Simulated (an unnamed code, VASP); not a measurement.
# W2N in two plane-wave programs, part 2 of 2

One calculation is typed for both programs; each brings its own data sets. How far apart do they land? The cell is taken from a series of runs on this material, whose earlier steps may have relaxed, scaled, displaced or heated it; both programs get it as it stands.

VASP 6.6.1 and the unnamed code.

So far: The starting structure; VASP: zone-centre phonons, PBE.

**3. The unnamed code: zone-centre phonons, PBE**

Level of this step: the unnamed code beside VASP: Kohn-Sham DFT, plane waves, PBE (unnamed code).

The unnamed code runs on its PAW soft_1 files.

The same cell, functional, mesh and smearing now go to the unnamed code, which takes its cutoff from its data sets.

input.yaml reads:

```yaml
crystal:
  lattice:
    - [2.8074703605, 0.0, 0.0]
    - [-1.4037351803, 2.4313406526, 0.0]
    - [0.0, 0.0, 29.6237063742]
  atoms:
    - { symbol: "N", position: [0.0, 0.0, 0.3375674831] }
    - { symbol: W, position: [0.3333333333, 0.6666666667, 0.385949036] }
    - { symbol: W, position: [0.6666666667, 0.3333333333, 0.2891859302] }
  periodic: [true, true, false]
kpoints:
  mp_grid: { grid: [18, 18, 1] }
hamiltonian:
  xc: pbe
  pseudopotentials: { kind: paw, paw: { folder: soft_1 } }
scf:
  occupations: { method: methfessel_paxton, width: 0.2 }
output:
  eigenvalues: true
phonons:
  method: dfpt
```

Run with:

```console
$ dft run input.yaml --threads 4 --pin off --max-ram 16384MiB --backend cpu --events-out ev --progress --plain --runs-dir out
```

Numbers of over 12 decimals in the logs are rounded to 6 here.

The program printed:

```text
Warning: crystal.symmetry: narrowed to the stabiliser of the run's FFT grids — unitary ops 12 → 6. A phonons.method: dfpt run fills in the rows of the dynamical matrix that it does not solve by its symmetry operations, which is exact only for operations that map its FFT grids onto themselves: filled in by any other, the frequencies could depend on the order in which like atoms are typed, or, by more than the grids' own error, on where the crystal sits among the grids' points. Excluded: 6 operations. The run can therefore solve more perturbations, solve them on more k-points, or both, and cost more. [rest of the remark cut]
Engine: dft, aarch64-unknown-linux-gnu
Pseudopotentials: kind: paw
Pseudopotential: N, paw, valence charge 5, recommended cutoff 420 eV (normal), soft_1/N.paw
Pseudopotential: W, paw, valence charge 14, recommended cutoff 420 eV (normal), soft_1/W.paw
Functional definition: PBE
  parameter kappa = 0.804
  parameter beta = 0.066725
  exchange = pbe_x(kappa = kappa, mu = beta*pi^2/3)
  correlation = pbe_c(beta = beta)
Crystal: 3 atoms, lattice volume = 202.209 Å³
Basis set: ecut = 420 eV, 3975 PW (Γ), exchange–correlation on 40×40×400 points (8 copies of the dense FFT grid, shifted against one another)
Bands: 21, of which v1, the nominal top of the filled ones, is band 17 counted from 1 (16 counted from 0)
Symmetry: 12 space group operations
k-points: 91 of 324 (irreducible under 2 space group operations, time reversal used)
Non-local potential: N, projectors of the file, l = 0: 2, l = 1: 2, l = 2: 1
Non-local potential: W, projectors of the file, l = 0: 3, l = 1: 2, l = 2: 2, l = 3: 1
PAW form: soft (Blöchl's): semilocal exchange-correlation on the pseudo side does not see the compensation charge
PAW one-centre angular grid: N, 110 points (default); XC on 64 Gauss nodes
PAW one-centre angular grid: W, 590 points (default); XC on 64 Gauss nodes
Initial density: superposition of atomic densities (neutral atoms: chi_scale 0, normalization atom)
Initial wavefunctions: pseudopotential atomic-orbital guess
Functional: x = pbe(κ = 0.804, μ = 0.219515), c = pbe(β = 0.066725)
SCF iter   1: F=—  HF=-21154.824365 eV  |F-HF|=—  |Δ(HF+E_count)|=         —  Δρ=5.41e-2  dr2=7.95e0  ethr=3.10e-3  ⟨swp⟩=11.8  Hψ=15709  notcnv=0
preconditioner: auto → LDOS  [metal: Δε(μ)=0.031 eV  Ē_g=8.236 eV  σ=0.200 eV  W_gap=0.13  n_scr=18 (ndim 8)  ℏωp=10.8 eV  f_vac=0.738  D(μ)=1.88/eV (n_scr^D=12)  β→1.0]
SCF iter   2: F=—  HF=-21153.238305 eV  |F-HF|=—  |Δ(HF+E_count)|=    1.59e0  S|Δr|=    0.00e0  Δρ=2.81e-2  dr2=1.32e0  ethr=3.10e-3  ⟨swp⟩=4.3  Hψ=6406  notcnv=0  defer=17
SCF iter   3: F=—  HF=-21152.949155 eV  |F-HF|=—  |Δ(HF+E_count)|=   2.89e-1  S|Δr|=    0.00e0  Δρ=4.10e-3  dr2=3.61e-2  ethr=3.10e-3  ⟨swp⟩=3.1  Hψ=4808  notcnv=0
SCF iter   4: F=—  HF=-21152.953398 eV  |F-HF|=—  |Δ(HF+E_count)|=   4.24e-3  S|Δr|=    0.00e0  Δρ=1.63e-3  dr2=8.23e-3  ethr=1.09e-4  ⟨swp⟩=3.5  Hψ=4362  notcnv=0
SCF iter   5: F=—  HF=-21152.951352 eV  |F-HF|=—  |Δ(HF+E_count)|=   2.05e-3  S|Δr|=    0.00e0  Δρ=5.10e-4  dr2=2.98e-4  ethr=2.49e-5  ⟨swp⟩=4.0  Hψ=4615  notcnv=0
SCF iter   6: F=—  HF=-21152.951503 eV  |F-HF|=—  |Δ(HF+E_count)|=   1.51e-4  S|Δr|=    0.00e0  Δρ=2.24e-4  dr2=9.92e-5  ethr=9.03e-7  ⟨swp⟩=3.5  Hψ=4572  notcnv=0
SCF iter   7: F=—  HF=-21152.951484 eV  |F-HF|=—  |Δ(HF+E_count)|=   1.83e-5  S|Δr|=    0.00e0  Δρ=7.90e-5  dr2=1.08e-5  ethr=3.01e-7  ⟨swp⟩=4.0  Hψ=4218  notcnv=0
SCF iter   8: F=—  HF=-21152.951484 eV  |F-HF|=—  |Δ(HF+E_count)|=   4.13e-7  S|Δr|=    0.00e0  Δρ=1.22e-5  dr2=7.75e-7  ethr=3.26e-8  ⟨swp⟩=3.4  Hψ=4091  notcnv=0
SCF iter   9: F=—  HF=-21152.951461 eV  |F-HF|=—  |Δ(HF+E_count)|=   2.32e-5  S|Δr|=    0.00e0  Δρ=4.96e-6  dr2=3.35e-8  ethr=2.35e-9  ⟨swp⟩=4.5  Hψ=4881  notcnv=0
SCF iter  10: F=—  HF=-21152.951461 eV  |F-HF|=—  |Δ(HF+E_count)|=   1.02e-8  S|Δr|=    0.00e0  Δρ=9.44e-7  dr2=1.50e-9  ethr=1.01e-10  ⟨swp⟩=4.1  Hψ=4664  notcnv=0
SCF iter  11: F=—  HF=-21152.951461 eV  |F-HF|=—  |Δ(HF+E_count)|=   4.63e-9  S|Δr|=    0.00e0  Δρ=1.32e-7  dr2=3.13e-11  ethr=4.55e-12  ⟨swp⟩=4.2  Hψ=5449  notcnv=0
SCF iter  12: F=-21152.951461 eV  HF=-21152.951461 eV  |F-HF|=1.46e-11  |Δ(HF+E_count)|=  3.97e-10  S|Δr|=    0.00e0  Δρ=4.46e-8  dr2=3.09e-12  ethr=1.00e-12  ⟨swp⟩=15.8  Hψ=16435  notcnv=0
SCF 1 converged in 12 iterations: F = -21152.951461 eV  dr2 = 3.09e-12
  greatest PAW one-centre occupation: 0.999 electrons in one spin orbital (limit 2), on the W atom at site 2 (counted from 0), in its partial waves of l = 0
DFPT response loops at Γ: preconditioner auto → none (partly filled bands, converged f_vac=0.741); β = 0.50; Broyden in place of MSR1
SCF converged after 12 iterations
Stability not checked: this state was not tested for a lower state beside it, because cold or Methfessel-Paxton smearing, or corrected tetrahedra, fill the levels in a way that the test cannot read (fill_not_monotonic; see scf.lower_state_search)
Free energy (F): -21152.951461 eV
Harris-Foulkes:  -21152.951461 eV  (|F-HF|=1.46e-11)
Internal energy: -21152.953202 eV  (E = F + TS)
E sigma→0 (E₀):  -21152.951896 eV
Entropy (-TS):   0.001741 eV (0.580 meV/atom)
Fermi energy:    -5.257991 eV
Step filling:    the computed levels leave a gap of 0.0000 eV = 0.0 smearing widths at the electron count; against every level under it full and every level over it empty, smearing changes F+E_penalty+E_count by -0.518 meV and its σ→0 estimate by -0.953 meV
--- Per-component energies (eV) ---
  E_band       = -1032.764817
  E_kinetic    = 968.335849
  E_local      = -84926.980740  (includes V_loc(G=0)·N_el)
  E_nonlocal   = -15.276280
  E_hartree    = 41909.372766
  E_xc         = -591.324883
  E_vxc        = -533.433503  (∫ρ·V_xc dr)
  E_paw        = -17283.209391  (= ΣΔE_a)
  E_vpaw       = -344.156816  (= ΣTr[D̂ρ^β])
  E_aug_tail   = 0.001107  (compensation charges beyond the density's cutoff)
  E_ewald      = 38786.128370
  E_smearing   = 0.001741  (= −TS)
  E_closure    = 0.000000  (closes the sum)
  Σ components = -21152.951461   (vs F -21152.951461, Δ=0.00e0)
--- Band table (eV; the first three rows and the last of 91) ---
  k-point 0: bands = [... 13 lower, -6.7130, -6.5341, -6.3066, -6.3066, -6.2102, -4.6021, -4.6021, -3.8063]
  k-point 1: bands = [... 13 lower, -6.8758, -6.6149, -6.5313, -6.1912, -5.8896, -4.7589, -4.6503, -3.7101]
  k-point 2: bands = [... 13 lower, -7.4611, -6.7528, -6.4183, -5.8494, -5.6689, -4.9891, -4.6791, -3.5383]
  k-point 90: bands = [... 13 lower, -7.2299, -7.0586, -6.5790, -5.0600, -4.0535, -3.6047, -2.1892, -2.1246]
--- Phonons (Γ-DFPT): 6 representative perturbations + reference, on 91 of 324 k-points (Σ response iterations 34) ---
  ASR residual: 1.130e-4 → 0.000e0 eV/Å²; symmetrization residual: 1.546e-5 eV/Å²
  The last average, over the group as it would stand without the narrowing to the FFT grids, took up to 4.609e-7 eV/Å² of the zone centre's force constants
  ASR residual per site (eV/Å²): 1.13e-4 5.94e-5 5.92e-5
  Γ frequencies (cm⁻¹): 0.00 0.00 0.00 86.94 86.94 137.97 289.15 289.15 586.04
  non-analytic LO–TO correction: not included (Born effective charges unavailable; polar crystals: no LO–TO splitting at Γ)
```

Wall time 94 s (4 threads of Arm Neoverse V1, shared host); peak memory 1.4 GiB.

The column dr2 measures how far the density is from self-consistency, as an energy; F and HF (Harris–Foulkes) agree once it is small.

**4. Comparison**

Known differences besides the potentials themselves: the unnamed code cuts the interaction across the vacuum, VASP repeats the sheet with a dipole correction (LDIPOL); the data sets hold 33 valence electrons in the unnamed code (on its PAW soft_1 files) and 17 in VASP; the cutoff is 420 eV in the unnamed code and 600 eV in VASP. Total energies have different zeros and are not compared.

Compared:

```tsv
quantity	unnamed code	VASP	difference
frequency 1 of the sorted lists (cm⁻¹)	0.0	-38.3	+38.3
```

That frequency is where the two lists differ most. Here are all the zone-centre modes by rising frequency (cm⁻¹; imaginary ones negative). Three are rigid translations and should lie at zero:

```tsv
program	modes
unnamed code	0.0, 0.0, 0.0, 86.9, 86.9, 138.0, 289.1, 289.1, 586.0
VASP	-38.3, 0.0, 0.0, 89.3, 89.3, 139.9, 302.1, 302.1, 553.0
```

Not compared: the zone-centre modes one by one (VASP has an acoustic mode far from zero). Where the cell holds vacuum, a pressure given here is an average over it and none of the material.

**5. What came out**

| Item | Value |
| --- | --- |
| difference in frequency 1 of the sorted lists (zone-centre phonons, PBE) | 38 cm⁻¹ |

In words: The difference in frequency 1 of the sorted lists is 38 cm⁻¹ (zone-centre phonons, PBE). The data sets hold unlike numbers of valence electrons (33 in the unnamed code and 17 in VASP), so part of the differences may come from the potentials. What causes the difference of the zone-centre phonons, PBE pair stays open here. Such differences can come from data sets, numerical settings and the points named under the comparisons, not from the functional's error against experiment.

**A fault in the set-up: the dipole correction in a response run**

The run discussed here is from an earlier part, so its input isn't shown above.

The input of VASP's phonon run of W2N at PBE combines linear response (IBRION = 8) with the dipole correction (LDIPOL). VASP doesn't warn of that, but in this version the combination can spoil the modes that move atoms along the normal. The modes show it: a free slab can be moved in any direction at no cost, so three of them must be zero, yet only two lie within 10 cm⁻¹ of zero.

The rerun leaves the dipole correction out. Changes to INCAR:

```diff
-LDIPOL = .TRUE.
-IDIPOL = 3
-DIPOL = 0.5 0.5 0.338
-LVHAR = .TRUE.
-KPAR = 2
+KPAR = 4
```

KPAR shares the k points among the ranks. The runs side by side:

| run | LDIPOL |
| --- | --- |
| first run | on |
| rerun | off |
| finite displacements | on |

The modes in cm⁻¹, with imaginary ones negative and each column sorted, so that a row need not be the same vibration throughout:

| no. | first run | rerun | finite displacements | unnamed code, unchanged |
| --- | --- | --- | --- | --- |
| 1 | -38.3 | -0.4 | 0.0 | 0.0 |
| 2 | 0.0 | 0.0 | 0.0 | 0.0 |
| 3 | 0.0 | 0.0 | 0.0 | 0.0 |
| 4 | 89.3 | 89.3 | 89.1 | 86.9 |
| 5 | 89.3 | 89.3 | 89.1 | 86.9 |
| 6 | 139.9 | 139.7 | 139.9 | 138.0 |
| 7 | 302.1 | 302.1 | 301.9 | 289.1 |
| 8 | 302.1 | 302.1 | 301.9 | 289.1 |
| 9 | 553.0 | 601.1 | 600.9 | 586.0 |

Finite displacements (IBRION = 6) are an independent check, and do work with the dipole correction. Row by row, the rerun and that check differ by at most 0.4 cm⁻¹. The first run was on 2 MPI ranks of Intel Xeon Platinum 8488C (Sapphire Rapids), shared host. The new runs used another build of VASP 6.6.1, on 4 MPI ranks of AMD EPYC (Zen 3) in a virtual machine, shared host.

Row by row, the first run and the rerun differ most at no. 1 (-38.3 against -0.4 cm⁻¹) and no. 9 (553.0 against 601.1 cm⁻¹). Row by row, the rerun and the unnamed code differ most at no. 7 (302.1 against 289.1 cm⁻¹), no. 8 (302.1 against 289.1 cm⁻¹) and no. 9 (601.1 against 586.0 cm⁻¹). The new values replace the first ones. The other numbers above are still those of the first settings.

[Lines on the potential files, build, host, timing and source positions are cut from VASP's logs without a mark.]

[Logs are printed without paths, hosts, clocks, repeated set-up lines and the standing remarks that a program may print on its own settings, such as how far it seeks lower states.]

[Hosts, paths, dates, database ids (printed as entryN), source tags and the programs' standing remarks are cut or masked in the printed files.]

[VASP runs that did not converge can be left out without a line of their own.]
